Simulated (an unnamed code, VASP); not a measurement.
## Al2ZnO4 (Gahnite) in two plane-wave programs

One calculation is typed for both programs; each brings its own data sets and cutoff. How far apart do they land? The cell is taken from a series of runs on this material, whose earlier steps may have relaxed or scaled it; both programs get it as it stands.

Method: plane waves, with VASP 6.6.1 beside it; G0W0 gap at LDA, in the unnamed code.

## 1. The starting structure

The structure is cubic, space group Fd-3m (No. 227). The conventional cell has a = 8.085 Å, b = 8.085 Å, c = 8.085 Å, α = 90.00°, β = 90.00°, γ = 90.00°. Al has 6 O at 1.91 Å nearest. Zn has 4 O at 1.95 Å nearest. Nearest to O lie 3 Al at 1.91 Å and 1 Zn at 1.95 Å. Farther neighbours and most contacts between anions are not listed.

Structure file:

```cif
data_structure
_symmetry_space_group_name_H-M 'P 1'
_symmetry_Int_Tables_number 1
_cell_length_a 5.7172
_cell_length_b 5.7172
_cell_length_c 5.7172
_cell_angle_alpha 60.000
_cell_angle_beta 60.000
_cell_angle_gamma 60.000
_cell_volume 132.14
loop_
_atom_site_label
_atom_site_type_symbol
_atom_site_fract_x
_atom_site_fract_y
_atom_site_fract_z
_atom_site_occupancy
Al1 Al 0.12500 0.12500 0.12500 1
Al2 Al 0.62500 0.12500 0.12500 1
Al3 Al 0.12500 0.12500 0.62500 1
Al4 Al 0.12500 0.62500 0.12500 1
Zn5 Zn 0.75000 0.75000 0.75000 1
Zn6 Zn 0.50000 0.50000 0.50000 1
O7 O 0.88940 0.88940 0.88940 1
O8 O 0.91820 0.36060 0.36060 1
O9 O 0.88940 0.88940 0.33180 1
O10 O 0.36060 0.91820 0.36060 1
O11 O 0.33180 0.88940 0.88940 1
O12 O 0.36060 0.36060 0.36060 1
O13 O 0.88940 0.33180 0.88940 1
O14 O 0.36060 0.36060 0.91820 1
```

## 2. VASP: G0W0 gap, LDA

Quasiparticle shifts depend on high empty states and on the cores, so they are the hardest test of two PAW sets.

Lines of VASP's logs that name or quote its potential files are left out.

INCAR

```
SYSTEM = Al2ZnO4
PREC = Accurate
ENCUT = 440
ISMEAR = 0
SIGMA = 0.01
LREAL = .FALSE.
GGA = CA
NBANDS = 386
ALGO = EVGW0
NELMGW = 1
ENCUTGW = 108
NOMEGA = 64
PRECFOCK = Fast
NBANDSGW = 58
LWAVE = .FALSE.
LCHARG = .FALSE.
```

POSCAR

```
Al2ZnO4
1.0
    0.0000000000      4.0427000000      4.0427000000
    4.0427000000      0.0000000000      4.0427000000
    4.0427000000      4.0427000000      0.0000000000
Al Zn O
4 2 8
Direct
    0.1250000000      0.1250000000      0.1250000000
    0.6250000000      0.1250000000      0.1250000000
    0.1250000000      0.1250000000      0.6250000000
    0.1250000000      0.6250000000      0.1250000000
    0.7500000000      0.7500000000      0.7500000000
    0.5000000000      0.5000000000      0.5000000000
    0.8894000000      0.8894000000      0.8894000000
    0.9182000000      0.3606000000      0.3606000000
    0.8894000000      0.8894000000      0.3318000000
    0.3606000000      0.9182000000      0.3606000000
    0.3318000000      0.8894000000      0.8894000000
    0.3606000000      0.3606000000      0.3606000000
    0.8894000000      0.3318000000      0.8894000000
    0.3606000000      0.3606000000      0.9182000000
```

KPOINTS

```
Automatic mesh
0
Gamma
2 2 2
0 0 0
```

The projector-augmented-wave data sets are Al_GW, Zn_sv_GW and O_GW (LDA family, release 64).

Launch:

```sh
$ export OMP_NUM_THREADS=3
$ mpirun -np 1 vasp_std
```

Numbers of over 12 decimals in the logs are rounded to 6 here.

What it wrote:

```text
[banner, memory and clock lines left out]
running    1 mpi-ranks, on    1 nodes
 distrk:  each k-point on    1 cores,    1 groups
 distr:  one band on    1 cores,    1 groups
 Offloading initialized ...    1 GPUs detected
 POSCAR found type information on POSCAR AlZnO
 POSCAR found :  3 types and      14 ions
|                                                                             |
|           W    W    AA    RRRRR   N    N  II  N    N   GGGG   !!!           |
|           W    W   A  A   R    R  NN   N  II  NN   N  G    G  !!!           |
|           W    W  A    A  R    R  N N  N  II  N N  N  G       !!!           |
|           W WW W  AAAAAA  RRRRR   N  N N  II  N  N N  G  GGG   !            |
|           WW  WW  A    A  R   R   N   NN  II  N   NN  G    G                |
|           W    W  A    A  R    R  N    N  II  N    N   GGGG   !!!           |
|                                                                             |
|     The default for ENCUTGWSOFT is different in this version of VASP.       |
|     please manually set ENCUTGWSOFT =108 in the INCAR file.                 |
|                                                                             |

 LDA part: xc-table for (Slater(with rela. corr.)+CA(PZ))
 , standard interpolation
 found WAVECAR, reading the header
 POSCAR, INCAR and KPOINTS ok, starting setup
 FFT: planning ... GRIDC
 FFT: planning ... GRID_SOFT
 FFT: planning ... GRID
 reading WAVECAR
 the WAVECAR file was read successfully
 initial charge from wavefunction

 The Fermi energy was updated, please check that it is located mid-gap
 values below the HOMO (VB) or above the LUMO (CB) will cause erroneous energies
 E-fermi :   6.1167

 calculate exact exchange contribution
 the WAVEDER file was read successfully
energies w=
    0.000    0.000    1.824    0.000    3.644    0.000    5.457    0.000
    7.259    0.000    9.049    0.000   10.822    0.000   12.578    0.000
   14.315    0.000   16.030    0.000   17.724    0.000   19.397    0.000
   21.047    0.000   22.677    0.000   24.287    0.000   25.878    0.000
   27.452    0.000   29.010    0.000   30.554    0.000   32.087    0.000
   33.610    0.000   35.127    0.000   36.640    0.000   38.151    0.000
   39.664    0.000   41.182    0.000   42.707    0.000   44.243    0.000
   45.794    0.000   47.364    0.000   48.956    0.000   50.575    0.000
   52.225    0.000   53.912    0.000   55.642    0.000   57.419    0.000
   59.252    0.000   61.146    0.000   63.111    0.000   65.155    0.000
   67.288    0.000   69.522    0.000   71.871    0.000   74.348    0.000
   76.972    0.000   79.762    0.000   82.741    0.000   85.936    0.000
   89.379    0.000   93.107    0.000   97.166    0.000  101.610    0.000
  106.505    0.000  111.932    0.000  117.992    0.000  124.811    0.000
  132.550    0.000  141.418    0.000  151.689    0.000  163.729    0.000
  178.045    0.000  195.348    0.000  216.678    0.000  243.610    0.000
 responsefunction array rank=     344
 LDA part: xc-table for (Slater(with rela. corr.)+CA(PZ))
 , standard interpolation

 allocating  64 responsefunctions rank=   344
 shmem allocating  64 responsefunctions rank=   344
 response function shared by NCSHMEM nodes    1
 Doing            64  frequencies on each core in blocks of            64
NQ=   1    0.0000    0.0000    0.0000,
|.........|.........|.........|.........|.........|.........|.........|.........
 performed        403000 updates of chi_q(r,r)
 total number of BLAS operations        353.34 Gflops
NQ=   2    0.5000    0.0000    0.0000,
|.........|.........|.........|.........|.........|.........|.........|.........
 performed       1030000 updates of chi_q(r,r)
 total number of BLAS operations        946.92 Gflops
NQ=   3    0.5000    0.5000    0.0000,
|.........|.........|.........|.........|.........|.........|.........|.........
 performed       1612000 updates of chi_q(r,r)
 total number of BLAS operations       1491.72 Gflops
 resolving degeneracies of screened two electron integrals

 calculate QP shifts <psi_nk| G(iteration)W_0 |psi_nk>: iteration 1
 entering main loop
```

OUTCAR, selected parts (step 2):

```text
ion  position               nearest neighbor table
   1  0.125  0.125  0.125-   8 1.91  10 1.91  11 1.91  13 1.91   9 1.91  14 1.91
   2  0.625  0.125  0.125-   7 1.91  12 1.91  10 1.91   9 1.91  13 1.91  14 1.91
   3  0.125  0.125  0.625-   7 1.91  12 1.91  10 1.91  11 1.91   8 1.91  13 1.91
   4  0.125  0.625  0.125-   7 1.91  12 1.91   9 1.91  11 1.91   8 1.91  14 1.91
   5  0.750  0.750  0.750-   9 1.95  11 1.95  13 1.95   7 1.95
   6  0.500  0.500  0.500-   8 1.95  10 1.95  14 1.95  12 1.95
   7  0.889  0.889  0.889-   2 1.91   4 1.91   3 1.91   5 1.95
   8  0.918  0.361  0.361-   1 1.91   3 1.91   4 1.91   6 1.95
   9  0.889  0.889  0.332-   1 1.91   2 1.91   4 1.91   5 1.95
  10  0.361  0.918  0.361-   1 1.91   2 1.91   3 1.91   6 1.95
  11  0.332  0.889  0.889-   1 1.91   3 1.91   4 1.91   5 1.95
  12  0.361  0.361  0.361-   2 1.91   4 1.91   3 1.91   6 1.95
  13  0.889  0.332  0.889-   1 1.91   2 1.91   3 1.91   5 1.95
  14  0.361  0.361  0.918-   1 1.91   2 1.91   4 1.91   6 1.95

  LATTYP: Found a face centered cubic cell.
 ALAT       =     8.0854000000

 Subroutine GETGRP returns: Found 48 space group operations
 (whereof 24 operations were pure point group operations)

The static configuration has the point symmetry T_d .
 The point group associated with its full space group is O_h .

 Found      3 irreducible k-points:

   k-points           NKPTS =      3   k-points in BZ     NKDIM =      8   number of bands    NBANDS=    386

   dimension x,y,z NGX =    40 NGY =   40 NGZ =   40
   dimension x,y,z NGXF=    80 NGYF=   80 NGZF=   80

   ENCUT  =  440.0 eV  32.34 Ry    5.69 a.u.   9.78  9.78  9.78*2*pi/ulx,y,z

   NELECT =     100.0000    total number of electrons

  energy-cutoff  :      440.00
  volume of cell :      132.14
      direct lattice vectors                 reciprocal lattice vectors
     0.000000000  4.042700000  4.042700000    -0.123679719  0.123679719  0.123679719
     4.042700000  0.000000000  4.042700000     0.123679719 -0.123679719  0.123679719
     4.042700000  4.042700000  0.000000000     0.123679719  0.123679719 -0.123679719

 k-points in reciprocal lattice and weights: Automatic mesh
   0.00000000  0.00000000  0.00000000       0.125
   0.50000000  0.00000000  0.00000000       0.500
   0.50000000  0.50000000  0.00000000       0.375

 E-fermi :   6.1167

 QP shifts <psi_nk| G(iteration)W_0 |psi_nk>: iteration 1
 for sc-GW calculations column KS-energies equals QP-energies in previous step
 and V_xc(KS)=  KS-energies - (<T + V_ion + V_H > + <T+V_H+V_ion>^1  + <V_x>^1)
 k-point   1 :       0.0000    0.0000    0.0000
  band No.  KS-energies  QP-energies   sigma(KS)   V_xc(KS)     V^pw_x(r,r')   Z            occupation Imag(sigma)
    ...
     47       3.5810       2.3375     -23.7061     -22.1427     -28.3438       0.7954       2.0000       0.4416
     48       4.1025       2.9645     -23.7826     -22.3551     -28.3601       0.7972       2.0000       0.4284
     49       4.1025       2.9645     -23.7826     -22.3551     -28.3601       0.7972       2.0000       0.4284
     50       4.1025       2.9645     -23.7826     -22.3551     -28.3601       0.7972       2.0000       0.4284
     51       8.1309       9.6207     -12.4147     -14.1910      -8.8483       0.8388       0.0000      -0.2873
     52      11.2639      13.2251     -12.3410     -14.6807      -8.0539       0.8382       0.0000      -0.3416
     53      11.7512      13.2191     -10.1905     -11.9270      -6.3436       0.8453       0.0000      -0.3297
     54      11.7512      13.2191     -10.1905     -11.9270      -6.3436       0.8453       0.0000      -0.3297
    ...

 k-point   2 :       0.5000    0.0000    0.0000
  band No.  KS-energies  QP-energies   sigma(KS)   V_xc(KS)     V^pw_x(r,r')   Z            occupation Imag(sigma)
    ...
     47       3.6910       2.4527     -23.9032     -22.3477     -28.6069       0.7960       2.0000       0.4440
     48       3.6910       2.4527     -23.9032     -22.3477     -28.6069       0.7960       2.0000       0.4440
     49       3.8065       2.6773     -23.0951     -21.6796     -27.5907       0.7978       2.0000       0.4328
     50       3.8065       2.6773     -23.0951     -21.6796     -27.5907       0.7978       2.0000       0.4328
     51      10.2521      12.0094     -13.3923     -15.5170      -9.8483       0.8270       0.0000      -0.3110
     52      10.4414      12.1173     -12.3245     -14.3314      -8.5172       0.8351       0.0000      -0.3216
     53      12.3809      14.2423     -11.3151     -13.5449      -7.2838       0.8348       0.0000      -0.3471
     54      12.8062      14.3631     -11.1355     -12.9965      -7.2188       0.8366       0.0000      -0.3631
    ...

 k-point   3 :       0.5000    0.5000    0.0000
  band No.  KS-energies  QP-energies   sigma(KS)   V_xc(KS)     V^pw_x(r,r')   Z            occupation Imag(sigma)
    ...
     47       3.3658       2.0684     -23.6982     -22.0616     -28.4260       0.7928       2.0000       0.4538
     48       3.3658       2.0684     -23.6982     -22.0616     -28.4260       0.7928       2.0000       0.4538
     49       3.5837       2.3951     -23.4249     -21.9307     -28.0228       0.7955       2.0000       0.4423
     50       3.5837       2.3951     -23.4249     -21.9307     -28.0228       0.7955       2.0000       0.4423
     51      10.9185      12.7526     -13.4889     -15.7097      -9.8651       0.8259       0.0000      -0.3267
     52      10.9185      12.7526     -13.4889     -15.7097      -9.8651       0.8259       0.0000      -0.3267
     53      12.9284      14.6046     -11.9788     -13.9969      -8.1609       0.8306       0.0000      -0.3640
     54      12.9284      14.6046     -11.9788     -13.9969      -8.1609       0.8306       0.0000      -0.3640
    ...
```

## Going back to the frequency grid

The frequency grid of VASP's run of step 2 drew no warning, which doesn't mean that it is fine enough. NOMEGA = 64 has to cover frequencies up to 244 eV, and near 10 eV its points are 1.77 eV apart. A coarse grid also brings a wide broadening, because the default CSHIFT goes as OMEGAMAX/NOMEGA, and that shifts the quasiparticle levels.

The rerun takes more frequencies, sets the end of the grid's dense part (OMEGAMAX), and fixes CSHIFT so that grid and broadening can be tested one at a time. After a fresh ground state and empty bands, the GW step runs with these changes:

```diff
-NBANDS = 386
+NBANDS = 387
-NOMEGA = 64
+NOMEGA = 384
+MAXMEM = 1400
+OMEGAMAX = 30
+CSHIFT = 0.2
```

MAXMEM only caps each rank's memory. NBANDS is rounded up to a multiple of the ranks. Started by `mpirun -np 9 vasp_std`, it gives these band edges in OUTCAR:

```text
 k-point   1 :       0.0000    0.0000    0.0000
  band No.  KS-energies  QP-energies   sigma(KS)   V_xc(KS)     V^pw_x(r,r')   Z            occupation Imag(sigma)
    ...
     50       4.1025       3.0791     -23.6485     -22.3551     -28.3601       0.7913       2.0000       0.0370
     51       8.1309       9.4971     -12.5445     -14.1910      -8.8483       0.8298       0.0000      -0.0312
```

One finer run alone wouldn't show convergence, so it is part of a series:

| run | NOMEGA | OMEGAMAX (eV) | CSHIFT (eV) | spacing near 10 eV (eV) | gap (eV) |
| --- | --- | --- | --- | --- | --- |
| first run | 64 | default | default | 1.77 | 6.656 |
| the same again | 64 | default | default | 1.77 | 6.656 |
| test | 192 | 30 | 0.4 | 0.30 | 6.422 |
| test | 192 | 30 | 0.2 | 0.30 | 6.417 |
| rerun | 384 | 30 | 0.2 | 0.15 | 6.418 |

Doubling the grid from 192 to 384 points moves the gap by 1 meV. Halving the broadening from 0.4 to 0.2 eV moves it by 5 meV. That leaves about 0.02 eV of doubt from the frequency integration. The first run was on 1 × NVIDIA H100 80GB HBM3 (shared with other runs) with 1 MPI rank × 3 threads of AMD EPYC 7R13 (Zen 3), shared host. The new runs used another build of VASP 6.6.1, on 9 MPI ranks of AMD EPYC (Zen 4) in a virtual machine, shared host.

The quasiparticle gap on this mesh is 6.42 eV, not 6.66 eV: the first grid put it 0.24 eV (4 %) too high. Anything else that rests on VASP's first quasiparticle levels still carries the first grid's error. Convergence in the bands, the response cutoff and the k mesh is a separate matter, which this test doesn't settle.

[end of part 1 of 2]

[Lines on the potential files, build, host, timing and source positions are cut from VASP's logs without a mark.]

[Logs are printed without paths, hosts, clocks, repeated set-up lines and the standing remarks that a program may print on its own settings, such as how far it seeks lower states.]

[Hosts, paths, dates, database ids (printed as entryN), source tags and the programs' standing remarks are cut or masked in the printed files.]
